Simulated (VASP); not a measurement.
# Ir in VASP: notebook

Runs on Ir. Level: PBE. Tasks: relaxation of the atoms.

Program: VASP 6.6.1. These are calculated values, not measurements. Logs are shortened: lines on timing, memory, paths and dates and some standing lists are left out, and cuts for length are marked.

## Step 1: The cell of the first run

The cell holds a slab with vacuum, 5 atoms: a = 2.738 Å, b = 2.738 Å, c = 24.942 Å, α = 90.00°, β = 90.00°, γ = 120.00°.

## Step 2: Relaxation of the atoms, PBE

INCAR reads:

```
PREC     = Accurate       # precision mode
ENCUT    = 520            # plane-wave cutoff, eV
EDIFF    = 1E-6           # SCF threshold, eV
ISMEAR   = -1             # smearing method
SIGMA    = 0.1            # smearing width, eV
LREAL    = F              # projectors in reciprocal space
LASPH    = T              # aspherical terms in the spheres
NELM     = 80             # most SCF steps
ALGO     = Normal         # electronic algorithm
ISIF     = 2              # what is computed and relaxed
LWAVE    = F              # write WAVECAR
LCHARG   = F              # write CHGCAR
LDIPOL   = T            
IDIPOL   = 3            
DIPOL    = 0.5 0.5 0.500
GGA      = PE             # functional
IBRION   = 2              # ionic algorithm
NSW      = 32             # ionic steps
EDIFFG   = -0.01          # ionic threshold
```

KPOINTS reads:

```
Automatic mesh
0
Gamma
  15 15 1
```

POSCAR reads:

```
Ir
1.0
    2.7380282313      0.0000000000      0.0000000000
   -1.3690141156      2.3712020046      0.0000000000
    0.0000000000      0.0000000000     24.9424000000
Ir
5
Direct
    0.8333333333      0.1666666667      0.3228464568
    0.1666666667      0.8333333333      0.4105996875
    0.5000000000      0.5000000000      0.5000000009
    0.8333333333      0.1666666667      0.5894003130
    0.1666666667      0.8333333333      0.6771535418
```

Potentials or basis: VASP PAW PBE potentials, release 64 (Ir).

Started as:

```bash
$ cat potpaw_PBE.64/Ir/POTCAR > POTCAR
$ mpirun -np 1 vasp_std > vasp.out
```

OUTCAR:

```text
PREC = Accurate
   ENCUT = 520
   EDIFF = 1E-6
   ISMEAR = -1
   LREAL = F
   LASPH = T
   NELM = 80
   ISIF = 2
   GGA = PE
   IBRION = 2
   NSW = 32
   EDIFFG = -0.01

 ion  position               nearest neighbor table
   1  0.833  0.167  0.323-   2 2.70   2 2.70   2 2.70
   2  0.167  0.833  0.411-   1 2.70   1 2.70   1 2.70   3 2.73   3 2.73   3 2.73
   3  0.500  0.500  0.500-   4 2.73   4 2.73   4 2.73   2 2.73   2 2.73   2 2.73
   4  0.833  0.167  0.589-   5 2.70   5 2.70   5 2.70   3 2.73   3 2.73   3 2.73
   5  0.167  0.833  0.677-   4 2.70   4 2.70   4 2.70

  LATTYP: Found a hexagonal cell.
 ALAT       =     2.7380282313
 C/A-ratio  =     9.1096211919

  Lattice vectors:

 A1 = (   2.7380282313,   0.0000000000,   0.0000000000)
 A2 = (  -1.3690141156,   2.3712020046,   0.0000000000)
 A3 = (   0.0000000000,   0.0000000000,  24.9424000000)

Analysis of symmetry for initial positions (statically):
=====================================================================
 Subroutine PRICEL returns:
 Original cell was already a primitive cell.

 Routine SETGRP: Setting up the symmetry group for a
 hexagonal supercell.

 Subroutine GETGRP returns: Found 12 space group operations
 (whereof  4 operations were pure point group operations)
 out of a pool of 24 trial point group operations.

The static configuration has the point symmetry C_2h.
 The point group associated with its full space group is D_3d.

Analysis of symmetry for dynamics (positions and initial velocities):
=====================================================================
 Subroutine PRICEL returns:
 Original cell was already a primitive cell.

 Routine SETGRP: Setting up the symmetry group for a
 hexagonal supercell.

 Subroutine GETGRP returns: Found 12 space group operations
 (whereof  4 operations were pure point group operations)
 out of a pool of 24 trial point group operations.

The dynamic configuration has the point symmetry C_2h.
 The point group associated with its full space group is D_3d.

 Subroutine INISYM returns: Found 12 space group operations
 (whereof  4 operations are pure point group operations),
 and found     1 'primitive' translations

----------------------------------------------------------------------------------------

                                     Primitive cell

  volume of cell :     161.9365

  direct lattice vectors                    reciprocal lattice vectors
     2.738028231  0.000000000  0.000000000     0.365226329  0.210863519  0.000000000
    -1.369014116  2.371202005  0.000000000     0.000000000  0.421727039  0.000000000
     0.000000000  0.000000000 24.942400000     0.000000000  0.000000000  0.040092373

  length of vectors
     2.738028231  2.738028231 24.942400000     0.421727039  0.421727039  0.040092373

  position of ions in fractional coordinates (direct lattice)
     0.833333333  0.166666667  0.322846457
     0.166666667  0.833333333  0.410599688
     0.500000000  0.500000000  0.500000001
     0.833333333  0.166666667  0.589400313
     0.166666667  0.833333333  0.677153542

  ion indices of the primitive-cell ions
   primitive index   ion index
                 1           1
                 2           2
                 3           3
                 4           4
                 5           5

----------------------------------------------------------------------------------------

 KPOINTS: Automatic mesh

Automatic generation of k-mesh.
 Grid dimensions read from file:
 generate k-points for:   15   15    1

 Generating k-lattice:

  Cartesian coordinates                     Fractional coordinates (reciprocal lattice)
     0.024348422  0.014057568  0.000000000     0.066666667  0.000000000  0.000000000
     0.000000000  0.028115136  0.000000000     0.000000000  0.066666667  0.000000000
     0.000000000  0.000000000  0.040092373     0.000000000  0.000000000  1.000000000

  Length of vectors
     0.028115136  0.028115136  0.040092373

  Shift w.r.t. Gamma in fractional coordinates (k-lattice)
     0.000000000  0.000000000  0.000000000

 Subroutine IBZKPT returns following result:
 ===========================================

 Found     27 irreducible k-points:

 Following reciprocal coordinates:
            Coordinates               Weight
  0.000000  0.000000  0.000000      1.000000
  0.066667  0.000000  0.000000      6.000000
  0.133333  0.000000  0.000000      6.000000
  0.200000  0.000000  0.000000      6.000000
  0.266667  0.000000  0.000000      6.000000
  0.333333  0.000000  0.000000      6.000000
[... 16 lines left out ...]
  0.333333  0.200000  0.000000     12.000000
  0.400000  0.200000  0.000000      6.000000
 [... further k-points ...]
   k-points           NKPTS =     27   k-points in BZ     NKDIM =     27   number of bands    NBANDS=     27
   number of dos      NEDOS =    301   number of ions     NIONS =      5
   total plane-waves  NPLWV =  76800
   dimension x,y,z NGX =    20 NGY =   20 NGZ =  192
   dimension x,y,z NGXF=    40 NGYF=   40 NGZF=  384
   ions per type =               5
   NGX,Y,Z   is equivalent  to a cutoff of  12.14, 12.14, 12.80 a.u.
   NGXF,Y,Z  is equivalent  to a cutoff of  24.29, 24.29, 25.59 a.u.
 SYSTEM =  unknown system
   PREC   = accura    normal or accurate (medium, high low for compatibility)
   ISTART =      0    job   : 0-new  1-cont  2-samecut
   ICHARG =      2    charge: 1-file 2-atom 10-const
   ISPIN  =      1    spin polarized calculation?
   LNONCOLLINEAR =      F non collinear calculations
   LSORBIT =      F    spin-orbit coupling
   LASPH  =      T    aspherical Exc in radial PAW
   ENCUT  =  520.0 eV  38.22 Ry    6.18 a.u.   5.09  5.09 46.38*2*pi/ulx,y,z
   NELM   =     80;   NELMIN=  2; NELMDL= -5     # of ELM steps
   EDIFF  = 0.1E-05   stopping-criterion for ELM
   LREAL  =      F    real-space projection
   EDIFFG = -.1E-01   stopping-criterion for IOM
   NSW    =     32    number of steps for IOM
   IBRION =      2    ionic relax: 0-MD 1-quasi-New 2-CG
   NFREE  =      1    steps in history (QN), initial steepest desc. (CG)
   ISIF   =      2    stress and relaxation
   ISYM   =      2    0-nonsym 1-usesym 2-fastsym
   POTIM  = 0.5000    time-step for ionic-motion
   TEBEG  =    0.0;   TEEND  =   0.0 temperature during run
   PSTRESS=    0.0 pullay stress
   NELECT =      45.0000    total number of electrons
   NUPDOWN=      -1.0000    fix difference up-down
   EMIN   =  10.00;   EMAX   =-10.00  energy-range for DOS
   EFERMI =   0.00;   METHOD = LEGACY
   ISMEAR =    -1;   SIGMA  =   0.10  broadening in eV -4-tet -1-fermi 0-gaus
   EFERMI_NEDOS =   21; number of points for ismear=-14 and -15
   IALGO  =     38    algorithm
   IMIX   =      4    mixing-type and parameters
     AMIX     =   0.40;   BMIX     =  1.00
     AMIX_MAG =   1.60;   BMIX_MAG =  1.00
  volume/ion in A,a.u.               =      32.39       218.56
  Fermi-wavevector in a.u.,A,eV,Ry     =   1.068310  2.018814 15.528152  1.141287
  Thomas-Fermi vector in A             =   2.203954
   LORBIT       =      0    0 simple, 1 ext, 2 COOP (PROOUT), +10 PAW based schemes
   GGA     = PE    functional components
   LHFCALC =     F    Hartree Fock is set to
   AEXX    =    0.0000 exact exchange contribution
   IVDW    =     0    specifies the selected vdW correction
   LEPSILON=     F    determine dielectric tensor
   LRPA    =     F    only Hartree local field effects (RPA)
 conjugate gradient relaxation of ions
 non-spin polarized calculation
  energy-cutoff  :      520.00
  volume of cell :      161.94
 maximum number of plane-waves:      4393
   NGX = 11   NGY = 11   NGZ = 93

 dipolmoment           0.000000      0.000000      0.000000 electrons x Angstroem

--------------------------------------- Ionic step        1  -------------------------------------------

 number of electron      45.0000001 magnetization

 Free energy of the ion-electron system (eV)
  ---------------------------------------------------
  ext. energy  EPLUGINS =         0.00000000
  ---------------------------------------------------
  free energy    TOTEN  =       -42.49778410 eV

  energy without entropy =      -42.31847752  energy(sigma->0) =      -42.40813081

------------------------ aborting loop because EDIFF is reached ----------------------------------------

  FORCE on cell =-STRESS in cart. coord.  units (eV):
  Direction    XX          YY          ZZ          XY          YZ          ZX
  --------------------------------------------------------------------------------------
  -------------------------------------------------------------------------------------
  Total       -3.5793628     -3.5793628      0.1837120     -0.0000000     -0.0000000      0.0000000
  in kB      -35.4137234    -35.4137234      1.8176211     -0.0000000     -0.0000000      0.0000000
  external PRESSURE =     -23.0032752 kB  Pullay stress =       0.0000000 kB
[... 141 lines left out ...]
  energy  without entropy=      -42.3182249539  energy(sigma->0) =      -42.40804758

--------------------------------------- Ionic step        5  -------------------------------------------

 number of electron      45.0000001 magnetization

 dipolmoment           0.000000      0.000000     -0.000000 electrons x Angstroem

 Free energy of the ion-electron system (eV)
  ---------------------------------------------------
  ext. energy  EPLUGINS =         0.00000000
  ---------------------------------------------------
  free energy    TOTEN  =       -42.49787285 eV

  energy without entropy =      -42.31816350  energy(sigma->0) =      -42.40801818

 E-fermi :   1.3840     XC(G=0):  -6.9545

 val. band max:        1.3269718331   @ k =   0.2667   0.0667   0.0000
 cond. band min:       1.3857794667   @ k =   0.2667   0.0000   0.0000
 fundamental gap:      0.0588076336
 Fermi energy:         1.3839657391

 k-point     1 :       0.0000    0.0000    0.0000
  band No.  band energies     occupation
      1      -9.0950      2.00000
      2      -8.0864      2.00000
      3      -6.8458      2.00000
      4      -6.2427      2.00000
      5      -6.1780      2.00000
      6      -2.5957      2.00000
[... 709 lines left out ...]
     26       5.6566      0.00000
     27       5.9584      0.00000

 [... further k-points ...]

------------------------ aborting loop because EDIFF is reached ----------------------------------------

 vacuum level on the upper side and lower side of the slab       (xc-potential included)        -0.068        -0.068

  FORCE on cell =-STRESS in cart. coord.  units (eV):
  Direction    XX          YY          ZZ          XY          YZ          ZX
  --------------------------------------------------------------------------------------
  -------------------------------------------------------------------------------------
  Total       -3.6650813     -3.6650813     -0.1034529     -0.0000000      0.0000000      0.0000000
  in kB      -36.2618102    -36.2618102     -1.0235487     -0.0000000      0.0000000      0.0000000
  external PRESSURE =     -24.5157230 kB  Pullay stress =       0.0000000 kB

 VOLUME and BASIS-vectors are now :
 -----------------------------------------------------------------------------
  energy-cutoff  :      520.00
  volume of cell :      161.94
      direct lattice vectors                 reciprocal lattice vectors
     2.738028231  0.000000000  0.000000000     0.365226329  0.210863519  0.000000000
    -1.369014116  2.371202005  0.000000000     0.000000000  0.421727039  0.000000000
     0.000000000  0.000000000 24.942400000     0.000000000  0.000000000  0.040092373
[... 11 lines left out ...]
  FREE ENERGIE OF THE ION-ELECTRON SYSTEM (eV)
  ---------------------------------------------------
  free  energy   TOTEN  =       -42.4978728522 eV

  energy  without entropy=      -42.3181635008  energy(sigma->0) =      -42.40801818

 reached required accuracy - stopping structural energy minimisation

 vacuum level on the upper side and lower side of the slab         6.848         6.848
```

Run time: 5.1 min. Hardware: 1 thread of Intel Xeon 6975P-C (Granite Rapids), shared host; peak memory 0.32 GiB.

What came out:

```yaml
Free_energy: -42.4979 eV
Energy_gained_by_relaxing: 0.0 meV/atom
Ionic_steps: 5
Largest_force_after_relaxing: 0.006 eV/Å
```

Forces in eV/Å, atoms in the order of the input:
```
Ir   0.000  0.000  0.006
Ir   0.000  0.000  0.002
Ir   0.000  0.000  0.000
Ir   0.000  0.000 -0.002
Ir   0.000  0.000 -0.006
```

Final structure:
```
CELL_PARAMETERS angstrom
2.73803 0.00000 0.00000
-1.36901 2.37120 0.00000
0.00000 0.00000 24.94240
ATOMIC_POSITIONS crystal
Ir 0.83333 0.16667 0.32264
Ir 0.16667 0.83333 0.41050
Ir 0.50000 0.50000 0.50000
Ir 0.83333 0.16667 0.58950
Ir 0.16667 0.83333 0.67736
```

Levels at points of the mesh, in eV from the Fermi level:
```
           k point  band 18  band 19  band 20  band 21  band 22  band 23  band 24  band 25  band 26  band 27
(0.00, 0.00, 0.00)    -2.88    -2.54    -1.16    -1.16    -1.07    -1.07    -0.52    -0.52    -0.39     0.23
```

Caveat: the highest band isn't always empty, so the run may have too few bands; spin-orbit coupling is left out, which moves the levels of the heavy elements.

## Step 3: Relaxation of the atoms, PBE

INCAR reads:

```
PREC = Accurate
ENCUT = 520
EDIFF = 1E-6
ISMEAR = -1
SIGMA = 0.1
LREAL = False
LASPH = True
NELM = 60
ALGO = Normal
ISIF = 2
LWAVE = False
LCHARG = False
LDIPOL = True
IDIPOL = 3
DIPOL = 0.5 0.5 0.500
GGA = PE
IBRION = 2
NSW = 60
EDIFFG = -0.01
```

KPOINTS reads:

```
regular mesh
0
Gamma
  15 15 1
```

POSCAR reads:

```
Ir
1.0
    2.7380282313      0.0000000000      0.0000000000
   -1.3690141156      2.3712020046      0.0000000000
    0.0000000000      0.0000000000     24.9424000000
Ir
5
Direct
    0.8333333330      0.1666666670      0.3207397294
    0.1666666670      0.8333333330      0.4103698644
    0.5000000000      0.5000000000      0.5000000000
    0.8333333330      0.1666666670      0.5896301356
    0.1666666670      0.8333333330      0.6792602706
```

Potentials or basis: VASP PAW PBE potentials, release 64 (Ir).

Started as:

```bash
$ cat potpaw_PBE.64/Ir/POTCAR > POTCAR
$ mpirun -np 1 vasp_std > vasp.out
```

Run time: 15 min. Hardware: 1 thread of Oxide Virtual Turin-like, shared host; peak memory 0.28 GiB.

It converged, with:

| Property | Result |
| --- | --- |
| Free energy | -42.4979 eV |
| Energy gained by relaxing | 4.0 meV/atom |
| Ionic steps | 5 |
| Largest force after relaxing | 0.006 eV/Å |

Forces in eV/Å, atoms in the order of the input:
```
Ir   0.000  0.000 -0.004
Ir   0.000  0.000  0.006
Ir   0.000  0.000  0.000
Ir   0.000  0.000 -0.006
Ir   0.000  0.000  0.004
```

The path:
```
step  energy change (eV)  largest force (eV/Å)  pressure (GPa)
   1              0.0000                0.4288           -3.75
   2             -0.0149                0.1173           -3.19
   3             -0.0149                0.1294           -3.16
   4             -0.0172                0.1003           -2.98
   5             -0.0202                0.0057           -2.41
```

Final structure:
```
Ir
1.0
     2.73803    0.00000    0.00000
    -1.36901    2.37120    0.00000
     0.00000    0.00000   24.94240
Ir
5
Direct
  0.83333 0.16667 0.32269
  0.16667 0.83333 0.41051
  0.50000 0.50000 0.50000
  0.83333 0.16667 0.58949
  0.16667 0.83333 0.67731
```

Levels at points of the mesh, in eV from the Fermi level:
```
           k point  band 19  band 20  band 21  band 22  band 23  band 24  band 25  band 26
(0.00, 0.00, 0.00)    -2.54    -1.16    -1.16    -1.07    -1.07    -0.52    -0.52    -0.39
```

Caveat: the highest band isn't always empty, so the run may have too few bands; spin-orbit coupling is left out, which moves the levels of the heavy elements.

Refining the calculation:

There is a warning in the output of the VASP runs behind these results:

```
Your highest band is occupied at some k-points! Unless you are
performing a calculation for an insulator or semiconductor, without
unoccupied bands, you have included TOO FEW BANDS!! Please increase
the parameter NBANDS in file INCAR to ensure that the highest band
is unoccupied at all k-points. It is always recommended to include
a few unoccupied bands to accelerate the convergence of
molecular-dynamics runs (even for insulators or semiconductors),
since the presence of unoccupied bands improves wavefunction
prediction and helps to suppress 'band-crossings'.
```

With so few bands the highest one wasn't always empty. A run without an empty band can't tell whether further states should be occupied, and if they should, its results are off.

Each run in the table below was done again with the change shown and all else as before. The warning no longer appears.

| run | change | quantity | first run | second run |
| --- | --- | --- | --- | --- |
| Ir, PBE, 15×15×1 mesh, NSW 32 | NBANDS default → 38 | pressure (GPa) | -2.45 | -2.42 |
| Ir, PBE, 15×15×1 mesh, NSW 60 | NBANDS default → 38 | energy per atom, σ → 0 (eV) | -8.4816 | -8.4815 |

The values in the table hardly move, which could only be known by checking.

All runs used VASP 6.6.1, the later ones in a build with local bug fixes. The second runs took 6.8 min to 7.4 min each on one core of an Intel Xeon, on a shared host.
